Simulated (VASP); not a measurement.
# Quasiparticle energies of Germanium in VASP, part 2 of 6

Aim: the quasiparticle gap of Germanium, and what it costs to get it. The cell has space group Fd-3m. The start is a cell from a database of measured crystal structures.

VASP 6.6.1, plane waves and PAW; the level of theory is named at each step.

So far, gap on the k-mesh (eV): step 2 (empty bands, functional r2SCAN) 0.428.

## 3. G0W0, functional r2SCAN, start r2SCAN

This step: G0W0 on r2SCAN; plane waves and PAW (Ge_d_GW) (VASP 6.6.1).

One pass of GW corrects the levels to first order, with G and W from the starting orbitals.

INCAR reads:

```
SYSTEM = Ge
PREC = Accurate
ENCUT = 400
ISMEAR = 0
SIGMA = 0.01
LREAL = .FALSE.
METAGGA = R2SCAN
LASPH = .TRUE.
NBANDS = 136
ALGO = EVGW0
NELMGW = 1
ENCUTGW = 120
NOMEGA = 64
PRECFOCK = Fast
NBANDSGW = 24
LWAVE = .FALSE.
LCHARG = .FALSE.
```

POSCAR reads:

```
Ge
1.0
    0.0000000000      2.8289100000      2.8289100000
    2.8289100000      0.0000000000      2.8289100000
    2.8289100000      2.8289100000      0.0000000000
Ge
2
Direct
    0.7500000000      0.7500000000      0.7500000000
    0.5000000000      0.5000000000      0.5000000000
```

KPOINTS reads:

```
Automatic mesh
0
Gamma
6 6 6
0 0 0
```

Potentials, in the order of the species: Ge_d_GW (PBE family, release 64).

Run with:

```bash
$ mpirun -np 8 vasp_std
```

What it wrote:

```text
[banner, memory and clock lines left out]
running    8 mpi-ranks, on    1 nodes
 distrk:  each k-point on    8 cores,    1 groups
 distr:  one band on    1 cores,    8 groups

 POSCAR found type information on POSCAR Ge
 POSCAR found :  1 types and       2 ions
 [... a notice as in an earlier step ...]

 [... a notice as in an earlier step ...]

|                                                                             |
|           W    W    AA    RRRRR   N    N  II  N    N   GGGG   !!!           |
|           W    W   A  A   R    R  NN   N  II  NN   N  G    G  !!!           |
|           W    W  A    A  R    R  N N  N  II  N N  N  G       !!!           |
|           W WW W  AAAAAA  RRRRR   N  N N  II  N  N N  G  GGG   !            |
|           WW  WW  A    A  R   R   N   NN  II  N   NN  G    G                |
|           W    W  A    A  R    R  N    N  II  N    N   GGGG   !!!           |
|                                                                             |
|     The default for ENCUTGWSOFT is different in this version of VASP.       |
|     please manually set ENCUTGWSOFT =120 in the INCAR file.                 |
|                                                                             |

 LDA part: xc-table for (None), standard interpolation
 found WAVECAR, reading the header
 POSCAR, INCAR and KPOINTS ok, starting setup
 FFT: planning ... GRIDC
 FFT: planning ... GRID_SOFT
 FFT: planning ... GRID
 reading WAVECAR
 the WAVECAR file was read successfully
 initial charge from wavefunction
 available memory per node:     47.34 GB, setting MAXMEM to     48474

 The Fermi energy was updated, please check that it is located mid-gap
 values below the HOMO (VB) or above the LUMO (CB) will cause erroneous energies
 E-fermi :   2.9640

 calculate exact exchange contribution
 the WAVEDER file was read successfully
|                                                                             |
|           W    W    AA    RRRRR   N    N  II  N    N   GGGG   !!!           |
|           W    W   A  A   R    R  NN   N  II  NN   N  G    G  !!!           |
|           W    W  A    A  R    R  N N  N  II  N N  N  G       !!!           |
|           W WW W  AAAAAA  RRRRR   N  N N  II  N  N N  G  GGG   !            |
|           WW  WW  A    A  R   R   N   NN  II  N   NN  G    G                |
|           W    W  A    A  R    R  N    N  II  N    N   GGGG   !!!           |
|                                                                             |
|     Automatic setting of frequency mesh for GW failed. Frequency mesh       |
|     properly not suitable for determining QP energies. Consider             |
|     increasing number of kpoints.                                           |
|                                                                             |

energies w=
    0.000    0.000    0.288    0.000    0.575    0.000    0.861    0.000
    1.145    0.000    1.427    0.000    1.705    0.000    1.981    0.000
    2.252    0.000    2.520    0.000    2.785    0.000    3.045    0.000
    3.302    0.000    3.556    0.000    3.806    0.000    4.053    0.000
    4.298    0.000    4.541    0.000    4.782    0.000    5.022    0.000
    5.261    0.000    5.500    0.000    5.739    0.000    5.978    0.000
    6.220    0.000    6.464    0.000    6.710    0.000    6.960    0.000
    7.215    0.000    7.475    0.000    7.741    0.000    8.014    0.000
    8.296    0.000    8.588    0.000    8.890    0.000    9.206    0.000
    9.536    0.000    9.883    0.000   10.249    0.000   10.636    0.000
   11.048    0.000   11.490    0.000   11.964    0.000   12.477    0.000
   13.035    0.000   13.645    0.000   14.316    0.000   15.061    0.000
   15.894    0.000   16.832    0.000   17.898    0.000   19.124    0.000
   20.549    0.000   22.227    0.000   24.233    0.000   26.675    0.000
   29.713    0.000   33.592    0.000   38.714    0.000   45.779    0.000
   56.138    0.000   72.757    0.000  103.680    0.000  181.043    0.000
 responsefunction array rank=     144
 LDA part: xc-table for (None), standard interpolation

 min. memory requirement per mpi rank    194.2 MB, per node   1553.4 MB

 allocating   8 responsefunctions rank=   144
 shmem allocating  64 responsefunctions rank=   144
 response function shared by NCSHMEM nodes    1
 Doing            8  frequencies on each core in blocks of           64
NQ=   1    0.0000    0.0000    0.0000,
|.........|.........|.........|.........|.........|.........|.........|.........
 performed        842000 updates of chi_q(r,r)
 total number of BLAS operations        126.47 Gflops
NQ=   2    0.1667    0.0000    0.0000,
|.........|.........|.........|.........|.........|.........|.........|.........
 performed       2128000 updates of chi_q(r,r)
 total number of BLAS operations        339.84 Gflops
NQ=   3    0.3333    0.0000    0.0000,
|.........|.........|.........|.........|.........|.........|.........|.........
 performed       3414000 updates of chi_q(r,r)
 total number of BLAS operations        553.21 Gflops
NQ=   4    0.5000    0.0000    0.0000,
|.........|.........|.........|.........|.........|.........|.........|.........
 performed       4543000 updates of chi_q(r,r)
 total number of BLAS operations        725.29 Gflops
NQ=   5    0.1667    0.1667    0.0000,
|.........|.........|.........|.........|.........|.........|.........|.........
 performed       5829000 updates of chi_q(r,r)
 total number of BLAS operations        929.86 Gflops
NQ=   6    0.3333    0.1667    0.0000,
|.........|.........|.........|.........|.........|.........|.........|.........
 performed       7676000 updates of chi_q(r,r)
 total number of BLAS operations       1211.35 Gflops
NQ=   7    0.5000    0.1667    0.0000,
|.........|.........|.........|.........|.........|.........|.........|.........
 performed       9523000 updates of chi_q(r,r)
 total number of BLAS operations       1476.76 Gflops
NQ=   8   -0.3333    0.1667    0.0000,
|.........|.........|.........|.........|.........|.........|.........|.........
 performed      11370000 updates of chi_q(r,r)
 total number of BLAS operations       1742.16 Gflops
NQ=   9   -0.1667    0.1667    0.0000,
|.........|.........|.........|.........|.........|.........|.........|.........
 performed      13008000 updates of chi_q(r,r)
 total number of BLAS operations       1988.22 Gflops
NQ=  10    0.3333    0.3333    0.0000,
|.........|.........|.........|.........|.........|.........|.........|.........
 performed      14294000 updates of chi_q(r,r)
 total number of BLAS operations       2159.45 Gflops
NQ=  11    0.5000    0.3333    0.0000,
|.........|.........|.........|.........|.........|.........|.........|.........
 performed      16141000 updates of chi_q(r,r)
 total number of BLAS operations       2420.91 Gflops
NQ=  12   -0.3333    0.3333    0.0000,
|.........|.........|.........|.........|.........|.........|.........|.........
 performed      17779000 updates of chi_q(r,r)
 total number of BLAS operations       2663.39 Gflops
NQ=  13    0.5000    0.5000    0.0000,
|.........|.........|.........|.........|.........|.........|.........|.........
 performed      18817000 updates of chi_q(r,r)
 total number of BLAS operations       2795.24 Gflops
NQ=  14    0.5000    0.3333    0.1667,
|.........|.........|.........|.........|.........|.........|.........|.........
 performed      20860000 updates of chi_q(r,r)
 total number of BLAS operations       3071.52 Gflops
NQ=  15   -0.3333    0.3333    0.1667,
|.........|.........|.........|.........|.........|.........|.........|.........
 performed      22799000 updates of chi_q(r,r)
 total number of BLAS operations       3341.80 Gflops
NQ=  16   -0.3333    0.5000    0.1667,
|.........|.........|.........|.........|.........|.........|.........|.........
 performed      24444000 updates of chi_q(r,r)
 total number of BLAS operations       3585.24 Gflops
 resolving degeneracies of screened two electron integrals

 calculate QP shifts <psi_nk| G(iteration)W_0 |psi_nk>: iteration 1
 entering main loop
```

It took 1.9 min on 8 MPI ranks of Intel Xeon 6975P-C (Granite Rapids), shared host; peak memory 2 GiB.

From OUTCAR (step 3):

```text
 Found     16 irreducible k-points:

   k-points           NKPTS =     16   k-points in BZ     NKDIM =    216   number of bands    NBANDS=    136

   NELECT =      28.0000    total number of electrons

 E-fermi :   2.9640

 QP shifts <psi_nk| G(iteration)W_0 |psi_nk>: iteration 1
 for sc-GW calculations column KS-energies equals QP-energies in previous step
 and V_xc(KS)=  KS-energies - (<T + V_ion + V_H > + <T+V_H+V_ion>^1  + <V_x>^1)
 k-point   1 :       0.0000    0.0000    0.0000
  band No.  KS-energies  QP-energies   sigma(KS)   V_xc(KS)     V^pw_x(r,r')   Z            occupation Imag(sigma)
    ...
     11     -10.5660     -10.4953     -11.7586     -11.8664     -17.9101       0.6557       2.0000       0.9518
     12       2.7501       2.5147     -12.4612     -12.1576     -13.0382       0.7753       2.0000       0.0785
     13       2.7501       2.5147     -12.4612     -12.1576     -13.0382       0.7753       2.0000       0.0785
     14       2.7501       2.5147     -12.4612     -12.1576     -13.0382       0.7753       2.0000       0.0785
     15       3.1778       3.6557     -11.8849     -12.5013      -8.4110       0.7754       0.0000      -0.0366
     16       5.4633       5.6154     -10.4308     -10.6291      -6.4589       0.7666       0.0000      -0.0801
     17       5.4633       5.6154     -10.4308     -10.6291      -6.4589       0.7666       0.0000      -0.0801
     18       5.4633       5.6154     -10.4308     -10.6291      -6.4589       0.7666       0.0000      -0.0801
    ...

 k-point   2 :       0.1667    0.0000    0.0000
  band No.  KS-energies  QP-energies   sigma(KS)   V_xc(KS)     V^pw_x(r,r')   Z            occupation Imag(sigma)
    ...
     11     -10.2128     -10.1533     -11.8054     -11.8955     -17.8117       0.6601       2.0000       0.9249
     12      -0.4524      -0.5673     -12.1685     -12.0153     -13.6514       0.7502       2.0000       0.1229
     13       2.1966       1.9693     -12.2151     -11.9207     -12.9086       0.7723       2.0000       0.0798
     14       2.1966       1.9693     -12.2151     -11.9207     -12.9086       0.7723       2.0000       0.0798
     15       3.9840       4.2471     -10.9023     -11.2413      -7.3008       0.7761       0.0000      -0.0555
     16       6.1979       6.3295     -10.6261     -10.7989      -6.4579       0.7618       0.0000      -0.0923
     17       6.1979       6.3295     -10.6261     -10.7989      -6.4579       0.7618       0.0000      -0.0923
     18       7.2776       7.3832     -11.0144     -11.1535      -6.5899       0.7592       0.0000      -0.1153
    ...

 k-point   3 :       0.3333    0.0000    0.0000
  band No.  KS-energies  QP-energies   sigma(KS)   V_xc(KS)     V^pw_x(r,r')   Z            occupation Imag(sigma)
    ...
     11      -9.2328      -9.1987     -11.9689     -12.0195     -17.5698       0.6748       2.0000       0.8387
     12      -3.5380      -3.6530     -11.8459     -11.6866     -14.9186       0.7221       2.0000       0.2992
     13       1.5098       1.2745     -12.0989     -11.7915     -13.0795       0.7652       2.0000       0.0886
     14       1.5098       1.2745     -12.0989     -11.7915     -13.0795       0.7652       2.0000       0.0886
     15       3.4353       3.6489     -10.6465     -10.9203      -7.1497       0.7799       0.0000      -0.0548
     16       6.7789       6.8585     -10.3234     -10.4281      -5.9303       0.7606       0.0000      -0.1117
     17       6.7789       6.8585     -10.3234     -10.4281      -5.9303       0.7606       0.0000      -0.1117
     18      10.2894      10.1655      -9.9829      -9.8178      -4.5324       0.7509       0.0000      -0.2912
    ...

[... 8 parts as in an earlier step ...]

[... 5 further parts left out ...]
```

Numbers from this step:

| Quantity | Value |
| --- | --- |
| quasiparticle gap on the mesh | 0.8970 eV |
| smallest direct quasiparticle gap on the mesh | 1.141 eV |
| gap of the starting orbitals on the mesh | 0.4277 eV |

GW takes the gap from 0.428 to 0.897 eV. The band edges change places after GW: the least gap now runs from band 12 at Γ to band 15 at (0.5, 0, 0), while the states that bound the starting gap (band 12 at Γ, band 15 at Γ) lie 1.141 eV apart. Spin-orbit coupling is left out. The value holds for 136 bands, ENCUTGW = 120 eV and this mesh, and isn't shown to be converged in them. VASP warns that the automatic setting of its frequency mesh failed and advises more k points, so the value is in doubt.

## 4. Orbitals for another starting point

This step: PBE; plane waves and PAW (Ge_d_GW) (VASP 6.6.1).

A hybrid converges faster from good orbitals, so a cheap PBE run writes WAVECAR first.

INCAR reads:

```
SYSTEM = Ge
PREC = Accurate
ENCUT = 400
EDIFF = 1E-05
NELM = 100
ISMEAR = 0
SIGMA = 0.01
LREAL = .FALSE.
ALGO = Normal
GGA = PE
NBANDS = 20
LORBIT = 11
LWAVE = .TRUE.
LCHARG = .FALSE.
KPAR = 8
```

POSCAR is that of step 3.

KPOINTS is that of step 3.

Run with:

```bash
$ mpirun -np 8 vasp_std
```

What it wrote:

```text
[banner, memory and clock lines left out]
running    8 mpi-ranks, on    1 nodes
 distrk:  each k-point on    1 cores,    8 groups
 distr:  one band on    1 cores,    1 groups

 POSCAR found type information on POSCAR Ge
 POSCAR found :  1 types and       2 ions
 [... a notice as in an earlier step ...]

 LDA part: xc-table for (Slater+PW92), standard interpolation
 POSCAR, INCAR and KPOINTS ok, starting setup
 FFT: planning ... GRIDC
 FFT: planning ... GRID_SOFT
 FFT: planning ... GRID
 WAVECAR not read
 entering main loop
       N       E                     dE             d eps       ncg     rms          rms(c)
DAV:   1     0.226373608414E+03    0.22637E+03   -0.13861E+04   664   0.280E+03
DAV:   2     0.278841687092E+02   -0.19849E+03   -0.19457E+03   660   0.555E+02
DAV:   3    -0.686597297518E+01   -0.34750E+02   -0.34547E+02   736   0.171E+02
DAV:   4    -0.891271462258E+01   -0.20467E+01   -0.20460E+01   736   0.559E+01
DAV:   5    -0.902834204139E+01   -0.11563E+00   -0.11562E+00   864   0.133E+01    0.343E+00
DAV:   6    -0.896762293742E+01    0.60719E-01   -0.63227E-02   868   0.322E+00    0.203E+00
DAV:   7    -0.893467668098E+01    0.32946E-01   -0.57825E-02   748   0.316E+00    0.147E-01
DAV:   8    -0.893576882174E+01   -0.10921E-02   -0.61209E-03   796   0.142E+00    0.613E-02
DAV:   9    -0.893611686859E+01   -0.34805E-03   -0.33919E-04   736   0.284E-01    0.325E-02
DAV:  10    -0.893623951415E+01   -0.12265E-03   -0.17506E-04   572   0.102E-01    0.566E-03
DAV:  11    -0.893624347591E+01   -0.39618E-05   -0.83661E-06   596   0.451E-02
   1 F= -.89362435E+01 E0= -.89362333E+01  d E =-.203598E-04
 writing wavefunctions
```

Run time: 2.8 s. Hardware: 8 MPI ranks; peak memory 1.2 GiB; 16 s of CPU time.

Parts of OUTCAR (step 4):

```text
 Found     16 irreducible k-points:

   k-points           NKPTS =     16   k-points in BZ     NKDIM =     16   number of bands    NBANDS=     20

   NELECT =      28.0000    total number of electrons

 E-fermi :   2.9515

 k-point     1 :       0.0000    0.0000    0.0000
  band No.  band energies     occupation
    ...
     10     -21.6729      2.00000
     11      -9.8433      2.00000
     12       2.9375      1.95126
     13       2.9376      1.95110
     14       2.9376      1.95110
     15       2.9617      0.14653
     16       5.4846      0.00000
     17       5.4846      0.00000
     18       5.4846      0.00000
     19       9.3603      0.00000
    ...

 k-point     2 :       0.1667    0.0000    0.0000
  band No.  band energies     occupation
    ...
     10     -21.6584      2.00000
     11      -9.5073      2.00000
     12      -0.2364      2.00000
     13       2.4126      2.00000
     14       2.4126      2.00000
     15       3.8907      0.00000
     16       6.1803      0.00000
     17       6.1803      0.00000
     18       7.0985      0.00000
     19      10.7552      0.00000
    ...

  Total        0.8151111      0.8151111      0.8151111      0.0000000      0.0000000      0.0000000
  in kB       28.8429715     28.8429715     28.8429715      0.0000000      0.0000000      0.0000000
  external PRESSURE =      28.8429715 kB  Pullay stress =       0.0000000 kB

  FREE ENERGIE OF THE ION-ELECTRON SYSTEM (eV)
  ---------------------------------------------------
  free  energy   TOTEN  =        -8.9362434759 eV

  energy  without entropy=       -8.9362231161  energy(sigma->0) =       -8.93623330

 total charge
# of ion       s       p       d       tot
------------------------------------------
    1        1.093   1.230   9.974  12.297
    2        1.093   1.230   9.974  12.297
--------------------------------------------------
tot          2.186   2.459  19.949  24.594

[... 9 parts as in an earlier step ...]

[... 5 further parts left out ...]
```

This step gave:

| Property | Result |
| --- | --- |
| free energy (TOTEN) | -8.936 eV |
| Fermi energy | 2.951 eV |
| pressure | 2.884 GPa |
| gap on the k-mesh | 0.02410 eV |
| least direct gap on the k-mesh | 0.02410 eV |

The run ends at a pressure of 2.88 GPa.

## Rerun on a finer frequency grid

The log of the run of step 3 holds a warning that should have been acted on:

```text
 -----------------------------------------------------------------------------
|                                                                             |
|           W    W    AA    RRRRR   N    N  II  N    N   GGGG   !!!           |
|           W    W   A  A   R    R  NN   N  II  NN   N  G    G  !!!           |
|           W    W  A    A  R    R  N N  N  II  N N  N  G       !!!           |
|           W WW W  AAAAAA  RRRRR   N  N N  II  N  N N  G  GGG   !            |
|           WW  WW  A    A  R   R   N   NN  II  N   NN  G    G                |
|           W    W  A    A  R    R  N    N  II  N    N   GGGG   !!!           |
|                                                                             |
|     Automatic setting of frequency mesh for GW failed. Frequency mesh       |
|     properly not suitable for determining QP energies. Consider             |
|     increasing number of kpoints.                                           |
|                                                                             |
 -----------------------------------------------------------------------------
```

With NOMEGA = 64 and the range left to VASP, the grid reaches 181 eV, and near 10 eV its points lie 0.37 eV apart. Its first step, 0.29 eV, is too large beside a starting gap of 0.43 eV. The warning suggests more k points, but the grid itself can be refined on the same mesh. A coarse grid also brings a wide broadening, because the default CSHIFT goes as OMEGAMAX/NOMEGA, and that shifts the quasiparticle levels.

The cure is more frequencies, with the end of the grid's dense part (OMEGAMAX) set by hand. CSHIFT is fixed as well, or the broadening would change with every grid. After a fresh ground state and empty bands, the GW step runs with these changes:

```diff
-NOMEGA = 64
+NOMEGA = 384
+MAXMEM = 1400
+OMEGAMAX = 30
+CSHIFT = 0.2
```

MAXMEM only caps each rank's memory. Started by `mpirun -np 8 vasp_std`, it gives these band edges in OUTCAR:

```text
 k-point   1 :       0.0000    0.0000    0.0000
  band No.  KS-energies  QP-energies   sigma(KS)   V_xc(KS)     V^pw_x(r,r')   Z            occupation Imag(sigma)
    ...
     14       2.7501       2.5343     -12.4379     -12.1576     -13.0382       0.7697       2.0000       0.0157
    ...
 k-point   4 :       0.5000    0.0000    0.0000
  band No.  KS-energies  QP-energies   sigma(KS)   V_xc(KS)     V^pw_x(r,r')   Z            occupation Imag(sigma)
    ...
     15       3.2079       3.4052     -10.6389     -10.8945      -7.1891       0.7722       0.0000      -0.0490
```

The series that tests it:

| run | NOMEGA | OMEGAMAX (eV) | CSHIFT (eV) | spacing near 10 eV (eV) | grid warning | gap (eV) | wall time |
| --- | --- | --- | --- | --- | --- | --- | --- |
| first run | 64 | default | default | 0.37 | yes | 0.897 | 1.9 min |
| the same again | 64 | default | default | 0.37 | yes | 0.897 | 6.8 min |
| test | 192 | 30 | 0.4 | 0.16 | no | 0.898 | 6.5 min |
| test | 192 | 30 | 0.2 | 0.16 | no | 0.873 | 4.8 min |
| rerun | 384 | 30 | 0.2 | 0.15 | no | 0.871 | 5 min |

Doubling the grid from 192 to 384 points moves the gap by 2 meV, and the warning is gone. By the logs the larger grid is hardly any finer near 10 eV, so it doesn't test the spacing there. Halving the broadening from 0.4 to 0.2 eV moves it by 26 meV. Apart from that spacing, that leaves about 0.02 eV of doubt from the frequency integration. The first run was on 8 MPI ranks of Intel Xeon 6975P-C (Granite Rapids), shared host. The new runs used another build of VASP 6.6.1, on 8 MPI ranks of AMD EPYC (Zen 3) in a virtual machine, shared host.

The gap goes from 0.897 to 0.871 eV. So the coarse grid happened to matter little here, which only the rerun could show. The reruns keep the bands, response cutoff and k mesh of the first, so they say nothing about convergence in those.

(Part 2 of 6 ends here.)

[Lines on the potential files, build, host, timing and source positions are cut from VASP's logs without a mark.]

[Logs are printed without paths, hosts, clocks, repeated set-up lines and the standing remarks that a program may print on its own settings, such as how far it seeks lower states.]

[Hosts, paths, dates, database ids (printed as entryN), source tags and the programs' standing remarks are cut or masked in the printed files.]

[Pressures printed for these runs are not shown converged in the cutoff: they can be off by several GPa and have the wrong sign.]

[In band tables of VASP the shares of atoms and orbitals are scaled to a sum of 1 inside the atoms' spheres.]
